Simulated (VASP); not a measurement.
**InP: how numerical settings change the zone-centre modes**

Aim: test the modes of InP against the numerical settings. The starting structure is a measured crystal structure from the Crystallography Open Database.

Program: VASP 6.6.1. Level of theory: Kohn-Sham DFT with plane waves and PAW; LDA. Results are calculated unless marked as measured.

### Step 1. Set-up

Symmetry: F-43m, No. 216, cubic system. The conventional cell has a = 5.869 Å, b = 5.869 Å, c = 5.869 Å, α = 90.00°, β = 90.00°, γ = 90.00°. In has 4 P at 2.54 Å nearest. Nearest to P lie 4 In at 2.54 Å. Farther neighbours are not listed.

Coordinates:

```
In P
1.0
     0.00000    2.93435    2.93435
     2.93435    0.00000    2.93435
     2.93435    2.93435    0.00000
In P
1 1
Direct
  0.00000 0.00000 0.00000
  0.75000 0.75000 0.75000
```

### Step 2. Reference modes

The cell comes from a relaxation at this level, not shown (49.51 Å³).

File INCAR:

```
SYSTEM = InP
PREC = Accurate
ENCUT = 450
EDIFF = 1E-08
NELM = 100
ISMEAR = 0
SIGMA = 0.03
LREAL = .FALSE.
ALGO = Normal
GGA = CA
NBANDS = 15
LORBIT = 11
LWAVE = .FALSE.
LCHARG = .FALSE.
KPAR = 4
IBRION = 8
LEPSILON = .TRUE.
ISIF = 2
```

File POSCAR:

```
InP
1.0
    0.0000000000      2.9143661100      2.9143661100
    2.9143661100      0.0000000000      2.9143661100
    2.9143661100      2.9143661100      0.0000000000
In P
1 1
Direct
    0.0000000000      0.0000000000      0.0000000000
    0.7500000000      0.7500000000      0.7500000000
```

File KPOINTS:

```
Automatic mesh
0
Gamma
10 10 10
0 0 0
```

PAW data sets: In_d and P (LDA family, release 64).

Launch:

```console
$ mpirun -np 4 vasp_std
```

Log:

```text
[banner, memory and clock lines left out]
running    4 mpi-ranks, on    1 nodes
 distrk:  each k-point on    1 cores,    4 groups
 distr:  one band on    1 cores,    1 groups

 POSCAR found type information on POSCAR InP
 POSCAR found :  2 types and       2 ions
 LDA part: xc-table for (Slater(with rela. corr.)+CA(PZ))
 , standard interpolation
 POSCAR, INCAR and KPOINTS ok, starting setup
 FFT: planning ... GRIDC
 FFT: planning ... GRID_SOFT
 FFT: planning ... GRID
 WAVECAR not read
 entering main loop
       N       E                     dE             d eps       ncg     rms          rms(c)
DAV:   1     0.106299204816E+03    0.10630E+03   -0.77595E+03  1410   0.122E+03
DAV:   2    -0.278134443658E+01   -0.10908E+03   -0.10431E+03  1529   0.289E+02
DAV:   3    -0.991940081854E+01   -0.71381E+01   -0.71029E+01  1865   0.773E+01
DAV:   4    -0.101084469365E+02   -0.18905E+00   -0.18899E+00  1694   0.137E+01
DAV:   5    -0.101171815033E+02   -0.87346E-02   -0.87343E-02  2190   0.252E+00    0.598E+00
DAV:   6    -0.972268386320E+01    0.39450E+00   -0.61138E-01  2244   0.136E+01    0.357E+00
DAV:   7    -0.967980862727E+01    0.42875E-01   -0.15329E-01  2004   0.332E+00    0.119E+00
DAV:   8    -0.967458199807E+01    0.52266E-02   -0.13989E-02  1913   0.145E+00    0.401E-01
DAV:   9    -0.967433694849E+01    0.24505E-03   -0.11768E-03  1921   0.420E-01    0.182E-01
DAV:  10    -0.967436708954E+01   -0.30141E-04   -0.15498E-04  2192   0.138E-01    0.115E-01
DAV:  11    -0.967437074479E+01   -0.36552E-05   -0.26501E-05  2206   0.818E-02    0.637E-02
DAV:  12    -0.967436842470E+01    0.23201E-05   -0.51414E-06  1837   0.236E-02    0.130E-02
DAV:  13    -0.967436839090E+01    0.33795E-07   -0.36239E-07  1719   0.355E-03    0.111E-02
DAV:  14    -0.967436836070E+01    0.30196E-07   -0.45547E-08  1837   0.324E-03    0.323E-03
DAV:  15    -0.967436834999E+01    0.10712E-07   -0.33840E-08  1697   0.175E-03    0.851E-04
DAV:  16    -0.967436835006E+01   -0.69576E-10   -0.13302E-09   985   0.251E-04
   1 F= -.96743684E+01 E0= -.96743684E+01  d E =-.939260E-15
 Linear response reoptimize wavefunctions to high precision
DAV:   1    -0.967436835009E+01   -0.25921E-10   -0.22282E-10  1167   0.173E-04
 Linear response G [H, r] |phi>, progress :
  Direction:   1
       N       E                     dE             d eps       ncg     rms
RMM:   1    -0.477003685831E+02   -0.47700E+02    0.35670E+02  1828   0.132E+02
RMM:   2    -0.631917665942E+02   -0.15491E+02   -0.17922E+01  2660   0.328E+01
RMM:   3    -0.634955408427E+02   -0.30377E+00   -0.22975E+00  2713   0.119E+01
RMM:   4    -0.635076809268E+02   -0.12140E-01   -0.43514E-01  2754   0.494E+00
RMM:   5    -0.635151087668E+02   -0.74278E-02   -0.12645E-01  2815   0.211E+00
RMM:   6    -0.635163424388E+02   -0.12337E-02   -0.12232E-02  2907   0.753E-01
RMM:   7    -0.635168569733E+02   -0.51453E-03   -0.27289E-03  2922   0.272E-01
RMM:   8    -0.635168531064E+02    0.38669E-05   -0.29079E-04  3066   0.113E-01
RMM:   9    -0.635168720244E+02   -0.18918E-04   -0.13327E-05  2945   0.435E-02
RMM:  10    -0.635168832297E+02   -0.11205E-04    0.33736E-06  3040   0.163E-02
RMM:  11    -0.635168755159E+02    0.77138E-05   -0.10328E-04  2731   0.709E-03
RMM:  12    -0.635168243276E+02    0.51188E-04    0.77877E-05  2482   0.366E-03
RMM:  13    -0.635168861545E+02   -0.61827E-04   -0.12839E-04  2362   0.224E-03
RMM:  14    -0.635168785150E+02    0.76395E-05    0.59244E-07  2281   0.179E-03
RMM:  15    -0.635168767868E+02    0.17282E-05   -0.17767E-05  2074   0.153E-03
RMM:  16    -0.635168765826E+02    0.20426E-06   -0.12430E-06  1855   0.149E-03
RMM:  17    -0.635168767196E+02   -0.13702E-06   -0.77655E-06  1724   0.140E-03
RMM:  18    -0.635168765400E+02    0.17958E-06    0.22433E-06  1628   0.141E-03
 Linear response G [H, r] |phi>, progress :
  Direction:   2
       N       E                     dE             d eps       ncg     rms
RMM:   1    -0.474598996866E+02   -0.47460E+02    0.32872E+02  1819   0.130E+02
RMM:   2    -0.653418712194E+02   -0.17882E+02   -0.17912E+01  2659   0.315E+01
RMM:   3    -0.655676493744E+02   -0.22578E+00   -0.20642E+00  2693   0.114E+01
RMM:   4    -0.655764758425E+02   -0.88265E-02   -0.42339E-01  2764   0.474E+00
RMM:   5    -0.655808266039E+02   -0.43508E-02   -0.10725E-01  2769   0.192E+00
RMM:   6    -0.655814323245E+02   -0.60572E-03   -0.12136E-02  2875   0.727E-01
RMM:   7    -0.655817406375E+02   -0.30831E-03   -0.19691E-03  2845   0.259E-01
RMM:   8    -0.655817736020E+02   -0.32965E-04   -0.30967E-04  3059   0.112E-01
RMM:   9    -0.655817926127E+02   -0.19011E-04   -0.54411E-05  2918   0.422E-02
RMM:  10    -0.655817937316E+02   -0.11190E-05   -0.17836E-06  3014   0.156E-02
RMM:  11    -0.655817954907E+02   -0.17590E-05   -0.46993E-06  2753   0.683E-03
RMM:  12    -0.655817953770E+02    0.11363E-06   -0.21286E-05  2480   0.325E-03
RMM:  13    -0.655817953765E+02    0.48107E-09    0.51948E-08  2347   0.204E-03
 Linear response G [H, r] |phi>, progress :
  Direction:   3
       N       E                     dE             d eps       ncg     rms
RMM:   1    -0.414476062768E+02   -0.41448E+02    0.39279E+02  1786   0.142E+02
RMM:   2    -0.491684029542E+02   -0.77208E+01   -0.94073E+00  2593   0.327E+01
RMM:   3    -0.501022024212E+02   -0.93380E+00   -0.26930E+00  2677   0.121E+01
[...]
RMM:  14    -0.191832065460E+01   -0.37552E-06   -0.59471E-07  6798   0.106E-04    0.597E-05
RMM:  15    -0.191832010775E+01    0.54685E-06   -0.15350E-07  4273   0.753E-05    0.198E-05
RMM:  16    -0.191832042423E+01   -0.31648E-06   -0.17331E-07  2949   0.615E-05    0.567E-06
 change of polarisation eV/A/(eV/A) component  2 :     0.845     3.670     0.392
 dielectric tensor                  component  2 :     3.090    14.416     1.431
 Linear response to external field, progress :
  Direction:   3
       N       E                     dE             d eps       ncg     rms          rms(c)
RMM:   1    -0.132719334633E+01   -0.13272E+01   -0.59757E+00  6431   0.606E+00
RMM:   2    -0.192132984418E+01   -0.59414E+00   -0.67014E-02  9417   0.182E+00    0.186E+00
RMM:   3    -0.187103211732E+01    0.50298E-01   -0.32307E-02  9735   0.120E+00    0.110E+00
RMM:   4    -0.190234567156E+01   -0.31314E-01   -0.35286E-02  9515   0.119E+00    0.241E-01
RMM:   5    -0.191549602959E+01   -0.13150E-01   -0.41438E-03 10016   0.418E-01    0.826E-02
RMM:   6    -0.191750912384E+01   -0.20131E-02   -0.34487E-04  9981   0.153E-01    0.581E-02
RMM:   7    -0.191825052270E+01   -0.74140E-03   -0.22196E-04  9818   0.656E-02    0.111E-02
RMM:   8    -0.191834542374E+01   -0.94901E-04   -0.41978E-05  9846   0.341E-02    0.852E-03
RMM:   9    -0.191834543231E+01   -0.85629E-08    0.12754E-05 11047   0.898E-03    0.443E-03
RMM:  10    -0.191835084448E+01   -0.54122E-05   -0.24780E-06 10479   0.288E-03    0.274E-03
RMM:  11    -0.191832583200E+01    0.25012E-04   -0.24715E-07 10115   0.141E-03    0.406E-04
RMM:  12    -0.191831893772E+01    0.68943E-05    0.63410E-08 10330   0.560E-04    0.526E-04
RMM:  13    -0.191831747002E+01    0.14677E-05    0.35670E-07  9090   0.230E-04    0.132E-04
RMM:  14    -0.191831771109E+01   -0.24107E-06   -0.46775E-07  6822   0.106E-04    0.566E-05
RMM:  15    -0.191831765041E+01    0.60674E-07    0.15980E-07  4329   0.749E-05    0.158E-05
RMM:  16    -0.191831769301E+01   -0.42593E-07   -0.36640E-07  2949   0.611E-05    0.753E-06
 change of polarisation eV/A/(eV/A) component  3 :     0.688     0.629     3.670
 dielectric tensor                  component  3 :     2.514     2.297    14.416
 Linear response DOF=           2
 Linear response progress:
  Degree of freedom:   1/  2
       N       E                     dE             d eps       ncg     rms          rms(c)
RMM:   1    -0.234449112971E+00   -0.23445E+00   -0.65713E-02  6900   0.506E+00
RMM:   2    -0.237151359682E+00   -0.27022E-02   -0.15582E-02  8706   0.110E+00    0.930E-02
RMM:   3    -0.237103501944E+00    0.47858E-04   -0.18805E-03  9542   0.340E-01    0.478E-02
RMM:   4    -0.236914211054E+00    0.18929E-03   -0.23888E-04  9735   0.119E-01    0.239E-02
RMM:   5    -0.236877224623E+00    0.36986E-04   -0.52352E-05 10043   0.427E-02    0.814E-03
RMM:   6    -0.236886937805E+00   -0.97132E-05   -0.67059E-05 10231   0.150E-02    0.233E-03
RMM:   7    -0.236899125930E+00   -0.12188E-04   -0.69388E-05 10203   0.464E-03    0.663E-04
RMM:   8    -0.236890897607E+00    0.82283E-05   -0.10190E-05 10172   0.204E-03    0.344E-04
RMM:   9    -0.236889629478E+00    0.12681E-05   -0.10948E-05 10279   0.935E-04    0.116E-04
RMM:  10    -0.236889304711E+00    0.32477E-06   -0.20618E-06 10144   0.446E-04    0.102E-04
RMM:  11    -0.236889346866E+00   -0.42155E-07   -0.26386E-06 10740   0.237E-04    0.753E-05
RMM:  12    -0.236889124463E+00    0.22240E-06   -0.48439E-07 10654   0.143E-04    0.782E-05
RMM:  13    -0.236889080356E+00    0.44107E-07   -0.10709E-07 10310   0.929E-05    0.211E-05
RMM:  14    -0.236889090592E+00   -0.10235E-07    0.80371E-08 10013   0.692E-05    0.106E-05
[...]
RMM:  20    -0.236889088565E+00    0.80762E-08    0.14984E-07  7116   0.361E-05    0.327E-07
RMM:  21    -0.236889082178E+00    0.63879E-08    0.14922E-07  7027   0.356E-05    0.293E-07
RMM:  22    -0.236889079162E+00    0.30155E-08    0.14377E-07  6576   0.353E-05    0.146E-07
RMM:  23    -0.236889064651E+00    0.14511E-07    0.14290E-07  6496   0.351E-05    0.124E-07
RMM:  24    -0.236889094888E+00   -0.30237E-07    0.14012E-07  6379   0.351E-05    0.137E-07
RMM:  25    -0.236889084851E+00    0.10037E-07    0.13949E-07  6298   0.350E-05    0.155E-07
RMM:  26    -0.236889087209E+00   -0.23576E-08    0.13840E-07  6188   0.350E-05    0.128E-07
RMM:  27    -0.236889062045E+00    0.25164E-07    0.13778E-07  6119   0.349E-05    0.900E-08
 first order change of Fermi-energy   0.18245E-04
 force on displaced ion       1 direction 1 :  -8.250   0.000   0.000
 Born effective charge ion    1 direction 1 :   2.485   0.000   0.000
 Linear response progress:
  Degree of freedom:   2/  2
       N       E                     dE             d eps       ncg     rms          rms(c)
RMM:   1    -0.502428677898E-01   -0.50243E-01    0.34516E-02 10864   0.184E+00
RMM:   2    -0.482513318341E-01    0.19915E-02   -0.30770E-04  8354   0.654E-01    0.153E-01
RMM:   3    -0.488241796086E-01   -0.57285E-03   -0.15805E-03  9478   0.278E-01    0.586E-02
RMM:   4    -0.490694205652E-01   -0.24524E-03   -0.20930E-04  9636   0.104E-01    0.180E-02
RMM:   5    -0.490992079933E-01   -0.29787E-04   -0.24831E-05 10118   0.331E-02    0.110E-02
RMM:   6    -0.490897853459E-01    0.94226E-05   -0.70028E-06  9915   0.111E-02    0.399E-03
RMM:   7    -0.490896000653E-01    0.18528E-06   -0.55802E-07 10015   0.401E-03    0.177E-03
RMM:   8    -0.490922606075E-01   -0.26605E-05    0.84540E-08 10021   0.153E-03    0.424E-04
RMM:   9    -0.490923650448E-01   -0.10444E-06    0.16143E-06 11001   0.519E-04    0.231E-04
RMM:  10    -0.490923878421E-01   -0.22797E-07    0.43391E-07 10390   0.224E-04    0.592E-05
RMM:  11    -0.490924643412E-01   -0.76499E-07   -0.14450E-07 10668   0.939E-05    0.419E-05
RMM:  12    -0.490924807975E-01   -0.16456E-07   -0.22660E-08 10535   0.431E-05    0.451E-05
RMM:  13    -0.490924617027E-01    0.19095E-07   -0.61023E-08  9630   0.261E-05    0.581E-05
RMM:  14    -0.490924481549E-01    0.13548E-07   -0.76799E-08  8869   0.188E-05    0.507E-05
RMM:  15    -0.490924710922E-01   -0.22937E-07   -0.56090E-08  9440   0.175E-05    0.101E-04
RMM:  16    -0.490924736430E-01   -0.25508E-08   -0.56690E-08 10547   0.223E-05    0.648E-05
 first order change of Fermi-energy   0.82902E-04
 force on displaced ion       2 direction 1 :  -8.218  -0.000  -0.000
 Born effective charge ion    2 direction 1 :  -2.552   0.000   0.000
 Born effective charges drift removed
 Linear response finished
```

Wall time 2.4 min (4 MPI ranks of AMD EPYC 9R45, shared host); peak memory 1.4 GiB; 9.4 min of CPU time.

The logs omit lines about the potential files and the build; timing stands in the text.

OUTCAR, selected parts (step 2):

```text
ion  position               nearest neighbor table
   1  0.000  0.000  0.000-   2 2.52   2 2.52   2 2.52   2 2.52
   2  0.750  0.750  0.750-   1 2.52   1 2.52   1 2.52   1 2.52

  LATTYP: Found a face centered cubic cell.
 ALAT       =     5.8287322200

 Subroutine GETGRP returns: Found 24 space group operations
 (whereof 24 operations were pure point group operations)

The static configuration has the point symmetry T_d .

 Found     47 irreducible k-points:

   k-points           NKPTS =     47   k-points in BZ     NKDIM =     47   number of bands    NBANDS=     15

   dimension x,y,z NGX =    30 NGY =   30 NGZ =   30
   dimension x,y,z NGXF=    60 NGYF=   60 NGZF=   60

   ENCUT  =  450.0 eV  33.07 Ry    5.75 a.u.   7.13  7.13  7.13*2*pi/ulx,y,z

   NELECT =      18.0000    total number of electrons

 k-points in reciprocal lattice and weights: Automatic mesh
   0.00000000  0.00000000  0.00000000       0.001
   0.10000000  0.00000000  0.00000000       0.008
   0.20000000  0.00000000  0.00000000       0.008
   0.30000000  0.00000000  0.00000000       0.008
   0.40000000  0.00000000  0.00000000       0.008
   0.50000000  0.00000000  0.00000000       0.004
   0.10000000  0.10000000  0.00000000       0.006
   0.20000000  0.10000000  0.00000000       0.024
   0.30000000  0.10000000  0.00000000       0.024
[...]
-0.30000000  0.40000000  0.20000000       0.024
  -0.30000000  0.50000000  0.20000000       0.012

 average (electrostatic) potential at core
       1 -95.0720       2 -83.8433

  Total       -0.0002221     -0.0002221     -0.0002221      0.0000000      0.0000000      0.0000000
  in kB       -0.0071863     -0.0071863     -0.0071863      0.0000000      0.0000000      0.0000000
  external PRESSURE =      -0.0071863 kB  Pullay stress =       0.0000000 kB

  energy-cutoff  :      450.00
  volume of cell :       49.51
      direct lattice vectors                 reciprocal lattice vectors
     0.000000000  2.914366110  2.914366110    -0.171563895  0.171563895  0.171563895
     2.914366110  0.000000000  2.914366110     0.171563895 -0.171563895  0.171563895
     2.914366110  2.914366110  0.000000000     0.171563895  0.171563895 -0.171563895

 POSITION                                       TOTAL-FORCE (eV/Angst)
 -----------------------------------------------------------------------------------
      0.00000      0.00000      0.00000        -0.000000     -0.000000     -0.000000
      4.37155      4.37155      4.37155         0.000000      0.000000      0.000000
 -----------------------------------------------------------------------------------
    total drift:                                0.000000      0.000000      0.000000

 MACROSCOPIC STATIC DIELECTRIC TENSOR (including local field effects in DFT)
 ------------------------------------------------------
          14.415573    -0.000000    -0.000000
           0.000000    14.415573     0.000000
           0.000000    -0.000000    14.415573
 ------------------------------------------------------

 PIEZOELECTRIC TENSOR (including local field effects)  for field in x, y, z        (C/m^2)
          XX          YY          ZZ          XY          YZ          ZX
  --------------------------------------------------------------------------------
  x    -0.00000     0.00000     0.00000     0.00000     0.83038     0.00000
  y     0.00000     0.00000     0.00000     0.00000     0.00000     0.83038
  z     0.00000     0.00000     0.00000     0.83038     0.00000     0.00000

 BORN EFFECTIVE CHARGES (including local field effects) (in |e|, cummulative output)
 ---------------------------------------------------------------------------------
 ion    1
    1     2.52103     0.00000     0.00000
    2     0.00000     2.52103     0.00000
    3     0.00000     0.00000     2.52103
 ion    2
    1    -2.52103     0.00000     0.00000
    2     0.00000    -2.52103     0.00000
    3     0.00000     0.00000    -2.52103

 Eigenvectors and eigenvalues of the dynamical matrix
 ----------------------------------------------------

   1 f  =    9.077696 THz    57.036847 2PiTHz  302.799352 cm-1    37.542318 meV
             X         Y         Z           dx          dy          dz
      0.000000  0.000000  0.000000    -0.461636    0.000000    0.000000
      4.371549  4.371549  4.371549     0.887070    0.000000    0.000000

   2 f  =    9.077696 THz    57.036847 2PiTHz  302.799352 cm-1    37.542318 meV
             X         Y         Z           dx          dy          dz
      0.000000  0.000000  0.000000     0.000000    0.461636    0.000000
      4.371549  4.371549  4.371549     0.000000   -0.887070    0.000000

   3 f  =    9.077696 THz    57.036847 2PiTHz  302.799352 cm-1    37.542318 meV
             X         Y         Z           dx          dy          dz
      0.000000  0.000000  0.000000     0.000000    0.000000   -0.461636
      4.371549  4.371549  4.371549     0.000000    0.000000    0.887070

   4 f/i=    0.007285 THz     0.045774 2PiTHz    0.243006 cm-1     0.030129 meV
             X         Y         Z           dx          dy          dz
      0.000000  0.000000  0.000000     0.000000   -0.887070    0.000000
      4.371549  4.371549  4.371549     0.000000   -0.461636    0.000000

   5 f/i=    0.007285 THz     0.045774 2PiTHz    0.243006 cm-1     0.030129 meV
             X         Y         Z           dx          dy          dz
      0.000000  0.000000  0.000000     0.000000    0.000000    0.887070
      4.371549  4.371549  4.371549     0.000000    0.000000    0.461636

   6 f/i=    0.007285 THz     0.045774 2PiTHz    0.243006 cm-1     0.030129 meV
             X         Y         Z           dx          dy          dz
      0.000000  0.000000  0.000000    -0.887070    0.000000    0.000000
      4.371549  4.371549  4.371549    -0.461636    0.000000    0.000000

 MACROSCOPIC STATIC DIELECTRIC TENSOR IONIC CONTRIBUTION
 ------------------------------------------------------
           2.821269     0.000000     0.000000
           0.000000     2.821269     0.000000
           0.000000     0.000000     2.821269
 ------------------------------------------------------

 ELASTIC MODULI CONTR FROM IONIC RELAXATION (kBar)
 Direction    XX          YY          ZZ          XY          YZ          ZX
 --------------------------------------------------------------------------------
 XX          -0.0000      0.0000      0.0000     -0.0000      0.0000      0.0000
 YY           0.0000     -0.0000      0.0000     -0.0000     -0.0000     -0.0000
 ZZ           0.0000      0.0000     -0.0000      0.0000     -0.0000      0.0000
 XY          -0.0000     -0.0000      0.0000   -248.7938      0.0000      0.0000
 YZ           0.0000     -0.0000     -0.0000      0.0000   -248.7938      0.0000
 ZX           0.0000     -0.0000      0.0000      0.0000      0.0000   -248.7938
 --------------------------------------------------------------------------------

 PIEZOELECTRIC TENSOR IONIC CONTR  for field in x, y, z        (C/m^2)
          XX          YY          ZZ          XY          YZ          ZX
  --------------------------------------------------------------------------------
  x     0.00000    -0.00000    -0.00000     0.00000    -0.78834     0.00000
  y     0.00000    -0.00000     0.00000     0.00000     0.00000    -0.78834
  z    -0.00000    -0.00000     0.00000    -0.78834     0.00000     0.00000
```

Energies printed during the response cycles are not total energies of the cell.

Reference: the zone-centre mode is T2 302.8 cm⁻¹.

### A fault in the set-up: too coarse a k mesh for the dielectric tensor

The dielectric tensor of the phonon run in step 2 comes from a 10×10×10 mesh. It converges far more slowly with the k mesh than the energy does, because the transitions with the least energy weigh most and often lie in a small part of the zone. VASP doesn't warn of that, so only denser meshes can show it.

The rerun has a denser mesh (without the modes, to save time). Changes to INCAR:

```diff
-KPAR = 4
-IBRION = 8
```

KPOINTS:

```
Automatic mesh
0
Gamma
40 40 40
0 0 0
```

VASP rounds the bands to 16 for these ranks. The runs side by side:

| run | k mesh | ε∞ xx | Born charge xx of the first In (e) | Born charge xx of the first P (e) | wall time |
| --- | --- | --- | --- | --- | --- |
| first run | 10×10×10 | 14.416 | 2.521 | -2.521 | 2.4 min |
| the same again | 10×10×10 | 14.416 | 2.521 | -2.521 | 63 s (on 32 ranks) |
| test | 15×15×15 | 12.123 | 2.480 | -2.480 | 96 s (on 32 ranks) |
| test | 20×20×20 | 11.669 | 2.474 | -2.474 | 3.5 min (on 32 ranks) |
| test | 30×30×30 | 11.499 | 2.472 | -2.472 | 11 min (on 32 ranks) |
| rerun | 40×40×40 | 11.476 | 2.472 | -2.472 | 62 min |

The last two rows agree within 0.023 in ε∞ and 0.001 e, so these results are converged in this setting to about that. The first run was on 4 MPI ranks of AMD EPYC 9R45 (Zen 5), shared host. The new runs used another build of VASP 6.6.1, and the rerun was on 8 MPI ranks of AMD EPYC (Zen 4) in a virtual machine, shared host.

ε∞ xx goes from 14.416 to 11.476 (-20.4 %). These values supersede the first ones. Other numbers and conclusions above still rest on the first settings, and may be off too.

(Part 1 of 2 ends here.)

[Lines on the potential files, build, host, timing and source positions are cut from VASP's logs without a mark.]

[Logs are printed without paths, hosts, clocks, repeated set-up lines and the standing remarks that a program may print on its own settings, such as how far it seeks lower states.]

[Hosts, paths, dates, database ids (printed as entryN), source tags and the programs' standing remarks are cut or masked in the printed files.]
